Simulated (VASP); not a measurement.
Input of a VASP 6.6.1 run:

INCAR

```
PREC     = Normal         # precision mode
ENCUT    = 520            # plane-wave cutoff, eV
EDIFF    = 1E-5           # SCF threshold, eV
ISMEAR   = 0              # smearing method
SIGMA    = 0.05           # smearing width, eV
LREAL    = Auto         
LASPH    = True           # aspherical terms in the spheres
NELM     = 80             # most SCF steps
ALGO     = Fast           # electronic algorithm
ISIF     = 2              # what is computed and relaxed
LWAVE    = False          # write WAVECAR
LCHARG   = False          # write CHGCAR
GGA      = PE             # functional
NBANDS   = 31             # bands
```

The input KPOINTS:

```
regular mesh
0
Gamma
  4 4 4
```

POSCAR

```
Be3ZnTe4
1.0
   -2.9004200000      2.9004200000      5.7844800000
    2.9004200000     -2.9004200000      5.7844800000
    2.9004200000      2.9004200000     -5.7844800000
Be Zn Te
3 1 4
Direct
    0.5000000000      0.5000000000      0.0000000000
    0.7500000000      0.2500000000      0.5000000000
    0.2500000000      0.7500000000      0.5000000000
    0.0000000000      0.0000000000      0.0000000000
    0.1336510000      0.1336510000      0.5282340000
    0.6054180000      0.6054180000      0.4717660000
    0.8663490000      0.3945820000      0.0000000000
    0.3945820000      0.8663490000      0.0000000000
```

Potentials or basis: VASP PAW PBE potentials, release 64 (Be, Zn, Te).

Run with:

```sh
$ cat potpaw_PBE.64/Be/POTCAR potpaw_PBE.64/Zn/POTCAR potpaw_PBE.64/Te/POTCAR > POTCAR
$ mpirun -np 1 vasp_std > vasp.out
```

Question: Estimate the pressure.

Answer: 0.0 GPa.

Question: Predict the band gap on the k mesh.

Answer: 2.01 eV, indirect (least direct gap 2.09 eV).

Stress tensor (GPa, compression positive):
```
-0.02  0.00  0.00
 0.00 -0.02  0.00
 0.00  0.00 -0.10
```

Caveat: spin-orbit coupling is left out, which moves the levels of the heavy elements. A hybrid or GW would open this gap; PBE tends to underestimate it.

The PBE single point behind this (8 atoms in its input) needed 56 s on one MPI rank of Intel Xeon Platinum 8488C (Sapphire Rapids). The host was shared with other jobs, which can slow a run.

Refining the calculation:

The output of the VASP run above holds a warning:

```
You have a (more or less) 'small supercell' and for smaller cells
it is recommended to use the reciprocal-space projection scheme!
The real-space optimization is not efficient for small cells and it
is also less accurate ...
Therefore, set LREAL=.FALSE. in the INCAR file.
```

LREAL = Auto evaluates the projectors on a real-space grid. That approximation is meant to save time in large cells, and LREAL = .FALSE. avoids its error.

The run was repeated with this line in the INCAR, all else as before:

```
LREAL = .FALSE.
```

The warning no longer appears.

|  | first run | second run |
| --- | --- | --- |
| gap on the k mesh (eV) | 2.01 | 2.01 |

Here the values hardly move, which could only be known by checking.

Both runs used VASP 6.6.1, the later one in a build with local bug fixes. The second took 34 s on one core of an Intel Xeon 6975P-C, on a shared host.
